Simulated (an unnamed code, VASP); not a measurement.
# Cross-check of Ti2CO2 (Ti2CO2 MXene bilayer, AB) between VASP and the unnamed code, part 2 of 2

One calculation is typed for both programs; each brings its own data sets. How far apart do they land? The structure shown is the start of the unnamed-code relaxation below; VASP solves that cell, so the two are compared at the walk's first step.

VASP 6.6.1 and the unnamed code.

So far: The starting structure; the unnamed code: relaxation, r2SCAN with D4.

## (3) VASP: single point, r2SCAN with D4, start cell

Level of this step: r2SCAN with D4, no spin polarisation; plane waves and PAW (O, Ti_sv, C) (VASP).

The same cell, functional, mesh and smearing now go to VASP, with its own data sets.

Lines of VASP's logs that name or quote its potential files are left out.

INCAR reads:

```
SYSTEM = Ti2CO2
PREC = Accurate
ENCUT = 580
EDIFF = 1E-06
NELM = 300
ISMEAR = -1
SIGMA = 0.05
LREAL = .FALSE.
ALGO = Normal
METAGGA = R2SCAN
IVDW = 13
VDW_S6 = 1
VDW_S8 = 0.6018749
VDW_A1 = 0.51559235
VDW_A2 = 5.77342911
LASPH = .TRUE.
NBANDS = 50
LORBIT = 11
LWAVE = .FALSE.
LCHARG = .FALSE.
ISIF = 2
LDIPOL = .TRUE.
IDIPOL = 3
DIPOL = 0.5 0.5 0.313
LVHAR = .TRUE.
GGA_COMPAT = .FALSE.
EFERMI = MIDGAP
NELMDL = -8
LMIXTAU = .TRUE.
KPAR = 2
AMIX = 0.1
BMIX = 1E-04
```

POSCAR reads:

```
Ti2CO2
1.0
    3.1002400000      0.0000000000      0.0000000000
   -1.5501200000      2.6848870000      0.0000000000
    0.0000000000      0.0000000000     48.1722410000
O Ti C
4 4 2
Direct
    0.3333332092      0.6666664184      0.1868295893
    0.6666666046      0.3333332092      0.2832141440
    0.6666666046      0.3333332092      0.3434147894
    0.0000000000      0.0000000000      0.4397993442
    0.6666666046      0.3333332092      0.2096281549
    0.3333332092      0.6666664184      0.2604155783
    0.0000000000      0.0000000000      0.3662133551
    0.6666666046      0.3333332092      0.4170007785
    0.0000000000      0.0000000000      0.2350218666
    0.3333332092      0.6666664184      0.3916070668
```

KPOINTS reads:

```
Automatic mesh
0
Gamma
12 12 1
0 0 0
```

The projector-augmented-wave data sets are O, Ti_sv and C (PBE family, release 64).

Started as:

```bash
$ mpirun -np 2 vasp_std
```

Numbers of over 12 decimals in the logs are rounded to 6 here.

The program printed:

```text
[banner, memory and clock lines left out]
running    2 mpi-ranks, on    1 nodes
 distrk:  each k-point on    1 cores,    2 groups
 distr:  one band on    1 cores,    1 groups

 POSCAR found type information on POSCAR O TiC
 POSCAR found :  3 types and      10 ions
|                                                                             |
|               ----> ADVICE to this user running VASP <----                  |
|                                                                             |
|     You enforced a specific xc type in the INCAR file but a different       |
|     [... a line on the potential file left out ...]
|     I HOPE YOU KNOW WHAT YOU ARE DOING!                                     |
|                                                                             |

 LDA part: xc-table for (None), standard interpolation
 POSCAR, INCAR and KPOINTS ok, starting setup
 FFT: planning ... GRIDC
 FFT: planning ... GRID_SOFT
 FFT: planning ... GRID
 WAVECAR not read
 entering main loop
       N       E                     dE             d eps       ncg     rms          rms(c)
DAV:   1     0.102836270105E+04    0.10284E+04   -0.42324E+04  2236   0.159E+03
DAV:   2     0.202810440519E+02   -0.10081E+04   -0.98016E+03  2258   0.473E+02
DAV:   3    -0.148247310991E+03   -0.16853E+03   -0.16355E+03  2748   0.185E+02
DAV:   4    -0.165952907706E+03   -0.17706E+02   -0.17678E+02  2992   0.540E+01
DAV:   5    -0.167245607990E+03   -0.12927E+01   -0.12925E+01  2984   0.142E+01
DAV:   6    -0.167289734663E+03   -0.44127E-01   -0.44125E-01  2976   0.274E+00
DAV:   7    -0.167290959913E+03   -0.12252E-02   -0.12252E-02  2920   0.453E-01
DAV:   8    -0.167291004537E+03   -0.44624E-04   -0.44623E-04  2992   0.856E-02    0.369E+01
DAV:   9    -0.133845907290E+03    0.33445E+02   -0.13634E+01  2538   0.302E+01    0.283E+01
DAV:  10    -0.117162568612E+03    0.16683E+02   -0.10580E+02  2424   0.720E+01    0.159E+01
DAV:  11    -0.125269259935E+03   -0.81067E+01   -0.10871E+02  2388   0.686E+01    0.199E+01
DAV:  12    -0.124639871809E+03    0.62939E+00   -0.83454E+00  2308   0.172E+01    0.178E+01
DAV:  13    -0.122424541154E+03    0.22153E+01   -0.10797E+00  2652   0.673E+00    0.154E+01
DAV:  14    -0.118394399276E+03    0.40301E+01   -0.38269E+00  2748   0.125E+01    0.103E+01
[...]
DAV:  27    -0.116313333593E+03   -0.15545E-03   -0.19480E-03  2570   0.248E-01    0.460E-02
DAV:  28    -0.116313381225E+03   -0.47632E-04   -0.19425E-04  2890   0.749E-02    0.487E-02
DAV:  29    -0.116313363061E+03    0.18164E-04   -0.10079E-04  2386   0.526E-02    0.390E-02
DAV:  30    -0.116313325896E+03    0.37165E-04   -0.38897E-05  2558   0.438E-02    0.237E-02
DAV:  31    -0.116313316270E+03    0.96260E-05   -0.47749E-05  2606   0.356E-02    0.165E-02
DAV:  32    -0.116313311228E+03    0.50418E-05   -0.11434E-05  2380   0.219E-02    0.129E-02
DAV:  33    -0.116313309508E+03    0.17195E-05   -0.24072E-06  1686   0.119E-02    0.104E-02
DAV:  34    -0.116313310347E+03   -0.83856E-06   -0.30472E-06  1756   0.972E-03
   1 F= -.11696586E+03 E0= -.11696575E+03  d E =-.224586E-03
```

Parts of OUTCAR (step 3):

```text
ion  position               nearest neighbor table
   1  0.333  0.667  0.187-   5 2.10   5 2.10   5 2.10
   2  0.667  0.333  0.283-   6 2.10   6 2.10   6 2.10
   3  0.667  0.333  0.343-   7 2.10   7 2.10   7 2.10
   4  0.000  0.000  0.440-   8 2.10   8 2.10   8 2.10
   5  0.667  0.333  0.210-   1 2.10   1 2.10   1 2.10   9 2.17   9 2.17   9 2.17
   6  0.333  0.667  0.260-   2 2.10   2 2.10   2 2.10   9 2.17   9 2.17   9 2.17
   7  0.000  0.000  0.366-   3 2.10   3 2.10   3 2.10  10 2.17  10 2.17  10 2.17
   8  0.667  0.333  0.417-   4 2.10   4 2.10   4 2.10  10 2.17  10 2.17  10 2.17
   9  0.000  0.000  0.235-   6 2.17   5 2.17   5 2.17   6 2.17   6 2.17   5 2.17
  10  0.333  0.667  0.392-   7 2.17   8 2.17   8 2.17   7 2.17   7 2.17   8 2.17

  LATTYP: Found a hexagonal cell.
 ALAT       =     3.1002400000
 C/A-ratio  =    15.5382296209

 Subroutine GETGRP returns: Found 12 space group operations
 (whereof  6 operations were pure point group operations)

The static configuration has the point symmetry C_3v.
 The point group associated with its full space group is D_3d.

 Found     19 irreducible k-points:

   k-points           NKPTS =     19   k-points in BZ     NKDIM =     19   number of bands    NBANDS=     50

   dimension x,y,z NGX =    24 NGY =   24 NGZ =  378
   dimension x,y,z NGXF=    48 NGYF=   48 NGZF=  756

   ENCUT  =  580.0 eV  42.63 Ry    6.53 a.u.   6.09  6.09 94.59*2*pi/ulx,y,z

   NELECT =      80.0000    total number of electrons

 k-points in reciprocal lattice and weights: Automatic mesh
   0.00000000  0.00000000  0.00000000       0.007
   0.08333333  0.00000000  0.00000000       0.042
   0.16666667  0.00000000  0.00000000       0.042
   0.25000000 -0.00000000  0.00000000       0.042
   0.33333333  0.00000000  0.00000000       0.042
   0.41666667 -0.00000000  0.00000000       0.042
   0.50000000 -0.00000000  0.00000000       0.021
   0.08333333  0.08333333  0.00000000       0.042
   0.16666667  0.08333333  0.00000000       0.083
[...]
0.33333333  0.25000000  0.00000000       0.083
   0.33333333  0.33333333  0.00000000       0.014

 dipolmoment           0.000000      0.000000     -0.000004 electrons x Angstroem

 average (electrostatic) potential at core
       1 -82.1051       2 -82.1285       3 -82.1285       4 -82.1052       5 -89.9446
       6 -89.9454       7 -89.9453       8 -89.9447       9 -59.2984      10 -59.2985

 E-fermi :  -3.8803

 k-point     1 :       0.0000    0.0000    0.0000
  band No.  band energies     occupation
    ...
     36      -4.3290      1.99975
     37      -4.1590      1.99244
     38      -4.1590      1.99244
     39      -4.1374      1.98839
     40      -4.1374      1.98839
     41      -2.9377      0.00000
     42      -2.9377      0.00000
     43      -2.9375      0.00000
     44      -2.9375      0.00000
     45      -2.2248      0.00000
    ...

 k-point     2 :       0.0833    0.0000    0.0000
  band No.  band energies     occupation
    ...
     36      -4.7207      2.00000
     37      -4.5757      2.00000
     38      -4.4742      1.99999
     39      -4.4564      1.99998
     40      -4.2796      1.99932
     41      -2.8274      0.00000
     42      -2.8198      0.00000
     43      -2.6392      0.00000
     44      -2.6341      0.00000
     45      -2.1276      0.00000
    ...

 k-point     3 :       0.1667    0.0000    0.0000
  band No.  band energies     occupation
    ...
     36      -5.7401      2.00000
     37      -4.9703      2.00000
     38      -4.9550      2.00000
     39      -4.5892      2.00000
     40      -4.4041      1.99994
     41      -2.9737      0.00000
     42      -2.9400      0.00000
     43      -2.2460      0.00000
     44      -2.2398      0.00000
     45      -1.7480      0.00000
    ...

  DFT-D4 for vdW energy calculation

  Edisp (eV):   -0.65255

  Total     -15.02657   -15.02657    -9.03984    -0.00000     0.00000     0.00000
  in kB     -60.04158   -60.04160   -36.12045    -0.00000     0.00000     0.00000
  external pressure =      -52.07 kB  Pullay stress =        0.00 kB

  energy-cutoff  :      580.00
  volume of cell :      400.98
      direct lattice vectors                 reciprocal lattice vectors
     3.100240000  0.000000000  0.000000000     0.322555673  0.186227577  0.000000000
    -1.550120000  2.684887000  0.000000000     0.000000000  0.372455154  0.000000000
     0.000000000  0.000000000 48.172241000     0.000000000  0.000000000  0.020758843

 POSITION                                       TOTAL-FORCE (eV/Angst)
 -----------------------------------------------------------------------------------
      0.00000      1.78992      9.00000        -0.000000      0.000000      3.104630
      1.55012      0.89496     13.64306        -0.000000     -0.000000     -3.123857
      1.55012      0.89496     16.54306         0.000000      0.000000      3.123857
      0.00000      0.00000     21.18612         0.000000      0.000000     -3.104630
      1.55012      0.89496     10.09826         0.000000     -0.000000     -4.072963
      0.00000      1.78992     12.54480        -0.000000     -0.000000      4.064853
      0.00000      0.00000     17.64132         0.000000      0.000000     -4.064853
      1.55012      0.89496     20.08786        -0.000000      0.000000      4.072963
      0.00000      0.00000     11.32153         0.000000      0.000000      0.011194
      0.00000      1.78992     18.86459         0.000000     -0.000000     -0.011194
 -----------------------------------------------------------------------------------
    total drift:                               -0.000000      0.004007      0.000124

  FREE ENERGIE OF THE ION-ELECTRON SYSTEM (eV)
  ---------------------------------------------------
  free  energy   TOTEN  =      -116.9658609724 eV

  energy  without entropy=     -116.9656363866  energy(sigma->0) =     -116.96574868

 vacuum level on the upper side and lower side of the slab         3.823         3.823

 total charge
# of ion       s       p       d       tot
------------------------------------------
    1        1.578   3.370   0.000   4.949
    2        1.579   3.368   0.000   4.948
    3        1.579   3.368   0.000   4.948
    4        1.578   3.370   0.000   4.949
    5        2.188   6.231   1.707  10.126
    6        2.187   6.231   1.708  10.126
    7        2.187   6.231   1.708  10.126
    8        2.188   6.231   1.707  10.126
    9        0.898   1.558   0.000   2.456
   10        0.898   1.558   0.000   2.456
--------------------------------------------------
tot         16.861  41.517   6.831  65.209

[... 3 further parts left out ...]
```

This run has no spin polarisation, so a moment on Ti, if there is one, isn't seen.

## (4) Differences

Known differences besides the potentials themselves: VASP keeps PBE cores, the unnamed code makes them for the functional; the unnamed code cuts the interaction across the vacuum, VASP repeats the sheet with a dipole correction; the unnamed code takes its cutoff from its data sets, VASP runs at 580 eV; in our runs with r2SCAN, forces from VASP's data set Ti_sv part from the unnamed code's all-electron ones, so neither program is the reference here. Total energies have different zeros and are not compared.

Forces (eV/Å; atoms numbered as in POSCAR):

```
atom       unnamed x, y, z          VASP x, y, z
  O1   0.000, 0.000, 3.155   0.000, 0.000, 3.105
  O2  0.000, 0.000, -3.171  0.000, 0.000, -3.124
  O3   0.000, 0.000, 3.171   0.000, 0.000, 3.124
  O4  0.000, 0.000, -3.155  0.000, 0.000, -3.105
 Ti5  0.000, 0.000, -4.071  0.000, 0.000, -4.073
 Ti6   0.000, 0.000, 4.061   0.000, 0.000, 4.065
 Ti7  0.000, 0.000, -4.061  0.000, 0.000, -4.065
 Ti8   0.000, 0.000, 4.071   0.000, 0.000, 4.073
  C9   0.000, 0.000, 0.010   0.000, 0.000, 0.011
 C10  0.000, 0.000, -0.010  0.000, 0.000, -0.011
```

The forces differ by 18 meV/Å r.m.s., which is 1.0 % of the r.m.s. force of 1.871 eV/Å (both taken over all components). With vacuum in the cell, a pressure given here is an average over mostly empty space and none of the material.

## (5) Results

```
r.m.s. force difference (single point, r2SCAN with D4, start cell) : 0.95 % of the r.m.s. force
```

What this shows: The r.m.s. force difference is 0.95 % of the r.m.s. force (single point, r2SCAN with D4, start cell), within the 3 % picked in this series as the mark of a large difference. VASP runs on this material, other cells of it included, that failed, at least at their first try: single point, r2SCAN (not converged). 1 further run of this series is not shown here. Such differences can come from data sets, numerical settings and the points named under the comparisons, not from the functional's error against experiment.

[Lines on the potential files, build, host, timing and source positions are cut from VASP's logs without a mark.]

[Logs are printed without paths, hosts, clocks, repeated set-up lines and the standing remarks that a program may print on its own settings, such as how far it seeks lower states.]

[Hosts, paths, dates, database ids (printed as entryN), source tags and the programs' standing remarks are cut or masked in the printed files.]
